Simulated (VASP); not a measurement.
# C: relaxation of cell and atoms with PBE+D3(BJ)

Crystal: C.

```
C
1.0
     2.45600    0.00000    0.00000
    -1.22800    2.12696    0.00000
     0.00000    0.00000    6.69600
C
4
Direct
  0.00000 0.00000 0.75000
  0.00000 0.00000 0.25000
  0.33333 0.66667 0.75000
  0.66667 0.33333 0.25000
```

```json
{
  "Program": "VASP 6.6.1",
  "Task": "relaxation of cell and atoms",
  "Functional": "PBE",
  "Dispersion": "D3(BJ)",
  "Potentials or basis": "VASP PAW PBE potentials, recommended",
  "Cutoff": "350 eV",
  "k mesh": "15 × 15 × 6",
  "Occupations": "gaussian, width 0.02 eV",
  "Spin": "no spin polarisation",
  "Ranks": "4",
  "Potential folders": "C C"
}
```

- Relaxed volume: 8.14 Å³/atom
- Relaxed cell: a = 2.457 Å, b = 2.457 Å, c = 6.229 Å, α = 90.00°, β = 90.00°, γ = 120.00°
- Space group after relaxing: P6_3/mmc (No. 194)
- Energy gained by relaxing: 15.3 meV/atom
- Ionic steps: 8
- Pressure after relaxing: 0.0 GPa
- Band gap on the k mesh: none (metal or under the smearing width)
- Dispersion energy per atom: -0.171 eV

The path:
```tsv
step	energy change (eV)	largest force (eV/Å)	pressure (GPa)	volume (Å³)
1	0.0000	0.0000	-2.76	34.98
2	-0.0298	0.0000	-1.16	34.22
3	-0.0561	0.0000	1.55	33.00
4	-0.0587	0.0000	2.79	32.48
5	-0.0163	0.0000	-11.05	32.88
6	-0.0612	0.0000	0.03	32.56
7	-0.0612	0.0000	0.08	32.55
8	-0.0612	0.0000	0.03	32.57
```

Final structure:
```
CELL_PARAMETERS angstrom
2.45712 0.00000 0.00000
-1.22856 2.12793 0.00000
0.00000 0.00000 6.22946
ATOMIC_POSITIONS crystal
C 0.00000 0.00000 0.75000
C 0.00000 0.00000 0.25000
C 0.33333 0.66667 0.75000
C 0.66667 0.33333 0.25000
```

Levels at points of the mesh, in eV from the Fermi level:
| k point | band 4 | band 5 | band 6 | band 7 | band 8 | band 9 | band 10 | band 11 | band 12 |
| --- | --- | --- | --- | --- | --- | --- | --- | --- | --- |
| (0.00, 0.00, 0.00) | -6.10 | -2.98 | -2.98 | -2.95 | -2.95 | 5.01 | 8.45 | 8.45 | 8.56 |
| (0.00, 0.00, 0.50) | -7.67 | -2.97 | -2.97 | -2.97 | -2.97 | 8.29 | 8.29 | 8.48 | 8.48 |

Run time: 13 s on 4 MPI ranks on Intel(R) Xeon(R) 6975P-C (Granite Rapids), with other jobs on the host, peak memory 0.16 GiB.

Zero-point motion and thermal expansion aren't in these numbers.

Follow-up:

There is a fault in the input of the VASP run above. ENCUT = 350 eV lies below the default cutoff (ENMAX) of the C potential. An incomplete basis shows most in the stress, where it acts as a false pressure (Pulay stress), and so also in a relaxed cell. The usual choice for stresses is about 1.3 times the largest ENMAX.

The run was repeated with this line in the INCAR, and nothing else changed:

```
ENCUT = 520
```

|  | first run | second run |
| --- | --- | --- |
| relaxed volume per atom (Å³) | 8.14 | 8.85 |
| relaxed length of the first cell vector (Å) | 2.457 | 2.466 |
| relaxed length of the third cell vector (Å) | 6.229 | 6.722 |

With the change the relaxed volume per atom grows by 0.71 Å³ (8.7 %). As far as this setting goes, the second run's values are the better ones. The other settings and the input cell are as before, and weren't tested.

Both runs used VASP 6.6.1, the later one in a build with local bug fixes that don't change this comparison. The second took 82 s on one core of an Intel Xeon 6975P-C, on a shared host.

The run was started with:

```sh
cat potpaw_PBE.64/C/POTCAR > POTCAR
mpirun -np 4 vasp_std > vasp.out
```
